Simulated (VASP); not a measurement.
# Si (Fd-3m) in VASP: notebook, part 2 of 2

VASP 6.6.1. Earlier steps stand in the parts before.

**3. Dielectric tensor, r2SCAN (strain -3.0%)**

The input, INCAR:

```
PREC     = Accurate       # precision mode
ENCUT    = 520            # plane-wave cutoff, eV
EDIFF    = 1E-8           # SCF threshold, eV
ISMEAR   = 0              # smearing method
SIGMA    = 0.01           # smearing width, eV
LREAL    = F              # projectors in reciprocal space
LASPH    = T              # aspherical terms in the spheres
NELM     = 100            # most SCF steps
ALGO     = Normal         # electronic algorithm
ISIF     = 2              # what is computed and relaxed
LWAVE    = F              # write WAVECAR
LCHARG   = F              # write CHGCAR
METAGGA  = R2SCAN         # meta-GGA
LMIXTAU  = T            
LCALCEPS = T
```

The input, KPOINTS:

```
regular mesh
0
Gamma
  6 6 6
```

The input, POSCAR:

```
Si
1.0
    0.0000000000      2.6404553288      2.6404553288
    2.6404553288      0.0000000000      2.6404553288
    2.6404553288      2.6404553288      0.0000000000
Si
2
Direct
    0.0000000000      0.0000000000      0.0000000000
    0.2500000000      0.2500000000      0.2500000000
```

Potentials or basis: VASP PAW PBE potentials, release 64 (Si).

Started as:

```bash
$ cat potpaw_PBE.64/Si/POTCAR > POTCAR
$ mpirun -np 1 vasp_std > vasp.out
```

OUTCAR:

```text
PREC = Accurate
   ENCUT = 520
   EDIFF = 1E-8
   ISMEAR = 0
   LREAL = F
   LASPH = T
   NELM = 100
   ISIF = 2
   METAGGA = R2SCAN

 ion  position               nearest neighbor table
   1  0.000  0.000  0.000-   2 2.29   2 2.29   2 2.29   2 2.29
   2  0.250  0.250  0.250-   1 2.29   1 2.29   1 2.29   1 2.29

  LATTYP: Found a face centered cubic cell.
 ALAT       =     5.2809106576

  Lattice vectors:

 A1 = (   0.0000000000,   2.6404553288,   2.6404553288)
 A2 = (   2.6404553288,   0.0000000000,   2.6404553288)
 A3 = (   2.6404553288,   2.6404553288,   0.0000000000)

Analysis of symmetry for initial positions (statically):
=====================================================================
 Subroutine PRICEL returns:
 Original cell was already a primitive cell.

 Routine SETGRP: Setting up the symmetry group for a
 face centered cubic supercell.

 Subroutine GETGRP returns: Found 48 space group operations
 (whereof 24 operations were pure point group operations)
 out of a pool of 48 trial point group operations.

The static configuration has the point symmetry T_d .
 The point group associated with its full space group is O_h .

Analysis of symmetry for dynamics (positions and initial velocities):
=====================================================================
 Subroutine PRICEL returns:
 Original cell was already a primitive cell.

 Routine SETGRP: Setting up the symmetry group for a
 face centered cubic supercell.

 Subroutine GETGRP returns: Found 48 space group operations
 (whereof 24 operations were pure point group operations)
 out of a pool of 48 trial point group operations.

The dynamic configuration has the point symmetry T_d .
 The point group associated with its full space group is O_h .

 Subroutine INISYM returns: Found 48 space group operations
 (whereof 24 operations are pure point group operations),
 and found     1 'primitive' translations

----------------------------------------------------------------------------------------

                                     Primitive cell

  volume of cell :      36.8185

  direct lattice vectors                    reciprocal lattice vectors
     0.000000000  2.640455329  2.640455329    -0.189361280  0.189361280  0.189361280
     2.640455329  0.000000000  2.640455329     0.189361280 -0.189361280  0.189361280
     2.640455329  2.640455329  0.000000000     0.189361280  0.189361280 -0.189361280

  length of vectors
     3.734167737  3.734167737  3.734167737     0.327983357  0.327983357  0.327983357

  position of ions in fractional coordinates (direct lattice)
     0.000000000  0.000000000  0.000000000
     0.250000000  0.250000000  0.250000000

  ion indices of the primitive-cell ions
   primitive index   ion index
                 1           1
                 2           2

----------------------------------------------------------------------------------------

[... 76 lines left out ...]
   EFERMI_NEDOS =   21; number of points for ismear=-14 and -15
   IALGO  =     38    algorithm
   IMIX   =      4    mixing-type and parameters
     AMIX     =   0.40;   BMIX     =  1.00
     AMIX_MAG =   1.60;   BMIX_MAG =  1.00
  volume/ion in A,a.u.               =      18.41       124.23
  Fermi-wavevector in a.u.,A,eV,Ry     =   0.984198  1.859865 13.179237  0.968647
  Thomas-Fermi vector in A             =   2.115413
   LORBIT       =      0    0 simple, 1 ext, 2 COOP (PROOUT), +10 PAW based schemes
   METAGGA = R2SCAN    functional components
   LHFCALC =     F    Hartree Fock is set to
   AEXX    =    0.0000 exact exchange contribution
   IVDW    =     0    specifies the selected vdW correction
   LEPSILON=     F    determine dielectric tensor
   LRPA    =     F    only Hartree local field effects (RPA)
   LRPA       =     F
 non-spin polarized calculation
 Gauss-broadening in eV      SIGMA  =   0.01
  energy-cutoff  :      520.00
  volume of cell :       36.82
 maximum number of plane-waves:      1002
   NGX = 13   NGY = 13   NGZ = 13

 Total electronic dipole moment: p[elc]=(     0.00000     0.00000    -0.00000 ) |e| Angst

 Total electronic dipole moment: p[elc]=(    -0.00000    -0.00000    -0.00000 ) |e| Angst

 number of electron       8.0000000 magnetization

 Free energy of the ion-electron system (eV)
  ---------------------------------------------------
  ext. energy  EPLUGINS =         0.00000000
  ---------------------------------------------------
  free energy    TOTEN  =       -17.42388570 eV

  energy without entropy =      -17.42388570  energy(sigma->0) =      -17.42388570

 E-fermi :   6.6766     XC(G=0): -10.1898

 val. band max:        6.6338734157   @ k =   0.0000   0.0000   0.0000
 cond. band min:   10000.0000000000   @ k =   0.0000   0.0000   0.0000
 fundamental gap:   9993.3661265843
 Fermi energy:         6.6766040747

 k-point     1 :       0.0000    0.0000    0.0000
  band No.  band energies     occupation
      1      -6.5140      2.00000
      2       6.6337      2.00000
      3       6.6338      2.00000
      4       6.6339      2.00000
      5   10000.0000      0.00000
      6   10000.0000      0.00000
      7   10000.0000      0.00000
      8   10000.0000      0.00000
[... 243 lines left out ...]
 k-point    24 :       0.0000    0.3333    0.1667
  band No.  band energies     occupation
      1      -5.0431      2.00000
      2       1.8821      2.00000
      3       4.4449      2.00000
      4       4.6369      2.00000
      5   10000.0000      0.00000
      6   10000.0000      0.00000
      7   10000.0000      0.00000
      8   10000.0000      0.00000

 [... further k-points ...]

------------------------ aborting loop because EDIFF is reached ----------------------------------------

            Ionic dipole moment: p[ion]=(     5.28091     5.28091     5.28091 ) |e| Angst

 Total electronic dipole moment: p[elc]=(     0.00006     0.00006     0.02057 ) |e| Angst

 MACROSCOPIC STATIC DIELECTRIC TENSOR (including local field effects)
 ------------------------------------------------------
          11.110035     0.000000    -0.000000
           0.000000    11.110035     0.000000
           0.000000     0.000000    11.110035
 ------------------------------------------------------

 PIEZOELECTRIC TENSOR (including local field effects) (e Angst)
          XX          YY          ZZ          XY          YZ          ZX
  --------------------------------------------------------------------------------
  x     0.00000    -0.00000    -0.00000    -0.00000     0.00000    -0.00000
  y    -0.00000     0.00000    -0.00000    -0.00000     0.00000    -0.00000
  z     0.00000     0.00000     0.00000     0.00000     0.00000     0.00000

 PIEZOELECTRIC TENSOR (including local field effects) (C/m^2)
          XX          YY          ZZ          XY          YZ          ZX
  --------------------------------------------------------------------------------
  x     0.00000    -0.00000    -0.00000    -0.00000     0.00000    -0.00000
  y    -0.00000     0.00000    -0.00000    -0.00000     0.00000    -0.00000
  z     0.00000     0.00000     0.00000     0.00000     0.00000     0.00000

 BORN EFFECTIVE CHARGES (including local field effects) (in |e|, cummulative output)
 ---------------------------------------------------------------------------------
 ion    1
    1    -0.00000     0.00000     0.00000
    2     0.00000    -0.00000     0.00000
    3     0.00000     0.00000     0.00000
 ion    2
    1     0.00000     0.00000    -0.00000
    2     0.00000     0.00000    -0.00000
    3     0.00000     0.00000    -0.00000

  FORCE on cell =-STRESS in cart. coord.  units (eV):
  Direction    XX          YY          ZZ          XY          YZ          ZX
  --------------------------------------------------------------------------------------
  -------------------------------------------------------------------------------------
  Total        2.4260350      2.4260350      2.4260350     -0.0000000      0.0000000     -0.0000000
  in kB      105.5701577    105.5701577    105.5701577     -0.0000000      0.0000000     -0.0000000
  external PRESSURE =     105.5701577 kB  Pullay stress =       0.0000000 kB

 VOLUME and BASIS-vectors are now :
 -----------------------------------------------------------------------------
  energy-cutoff  :      520.00
  volume of cell :       36.82
      direct lattice vectors                 reciprocal lattice vectors
     0.000000000  2.640455329  2.640455329    -0.189361280  0.189361280  0.189361280
     2.640455329  0.000000000  2.640455329     0.189361280 -0.189361280  0.189361280
     2.640455329  2.640455329  0.000000000     0.189361280  0.189361280 -0.189361280

 POSITION                                       TOTAL-FORCE (eV/Angst)
 -----------------------------------------------------------------------------------
      0.00000      0.00000      0.00000        -0.000000     -0.000000     -0.000000
      1.32023      1.32023      1.32023         0.000000      0.000000      0.000000
 -----------------------------------------------------------------------------------
    total drift:                                0.000000      0.000000     -0.000000

  FREE ENERGIE OF THE ION-ELECTRON SYSTEM (eV)
  ---------------------------------------------------
  free  energy   TOTEN  =       -17.4238857030 eV

  energy  without entropy=      -17.4238857030  energy(sigma->0) =      -17.42388570
```

Run time: 12 min. Hardware: 1 thread of Intel Xeon 6975P-C, shared host; peak memory 0.23 GiB.

Results:

```yaml
Band_gap_on_the_k_mesh: 0.74 eV, indirect (least direct gap 2.79 eV)
Electronic_dielectric_tensor_diagonal: 11.11
Born_charges_mean_of_the_diagonal: Si +0.00 e
```

Levels at points of the mesh, in eV from the valence-band top:
| k point | band 1 | band 2 | band 3 | band 4 | band 5 | band 6 | band 7 | band 8 |
| --- | --- | --- | --- | --- | --- | --- | --- | --- |
| (0.00, 0.00, 0.00) | -13.15 | 0.00 | 0.00 | 0.00 | 2.79 | 2.79 | 2.79 | 5.06 |
| (0.50, 0.00, 0.00) | -10.47 | -7.70 | -1.35 | -1.35 | 2.21 | 3.53 | 3.53 | 8.47 |
| (0.50, 0.50, 0.00) | -8.46 | -8.46 | -3.25 | -3.25 | 0.74 | 0.74 | 11.67 | 11.67 |

Electronic dielectric tensor:
```
11.11  0.00  0.00
 0.00 11.11  0.00
 0.00  0.00 11.11
```

Born effective charge tensors (e):
atom 1, Si
```
0.00 0.00 0.00
0.00 0.00 0.00
0.00 0.00 0.00
```
atom 2, Si
```
0.00 0.00 0.00
0.00 0.00 0.00
0.00 0.00 0.00
```

Dipole moments of the cell (e·Å, modulo the quantum; the electronic one includes what the last applied field induces): ionic 5.281, 5.281, 5.281; electronic 0.000, 0.000, 0.021

Caveat: the cell differs from its parent crystal (strain -3.0%); the PAW data sets were made with another functional, which shifts forces and pressure a little. A k mesh can miss the band edges.

Where the log of VASP gives a gap of about 10000 eV, its empty bands hold a placeholder energy. The results here don't use that gap.

Refining the calculation:

There is a warning in the output of one of the VASP runs behind these results (Si, r2SCAN, 6×6×6 mesh):

```
One or more components of EFIELD_PEAD are too large for comfort. In
all probability, you are too near to the onset of Zener tunneling.
Possible SOLUTIONS:
) Choose a smaller electric field.
) Use a less dense grid of k-points.
```

The finite field is too strong for this gap and k mesh. Near the onset of Zener tunnelling the polarised state is no longer stable, and the response needn't be linear. A weaker field also needs a tight EDIFF, as the signal shrinks with it.

So the calculation was run again with this line in the INCAR, all else as before:

```
EFIELD_PEAD = 0.002 0.002 0.002
```

The warning no longer appears.

|  | first run | second run |
| --- | --- | --- |
| electronic dielectric constant, mean of the diagonal | 11.11 | 11.18 |

Here the values hardly move, which could only be known by checking.

Both runs used VASP 6.6.1, the later one in a build with local bug fixes. The second took 5.2 min on one core of an Intel Xeon Platinum 8259CL, on a shared host.
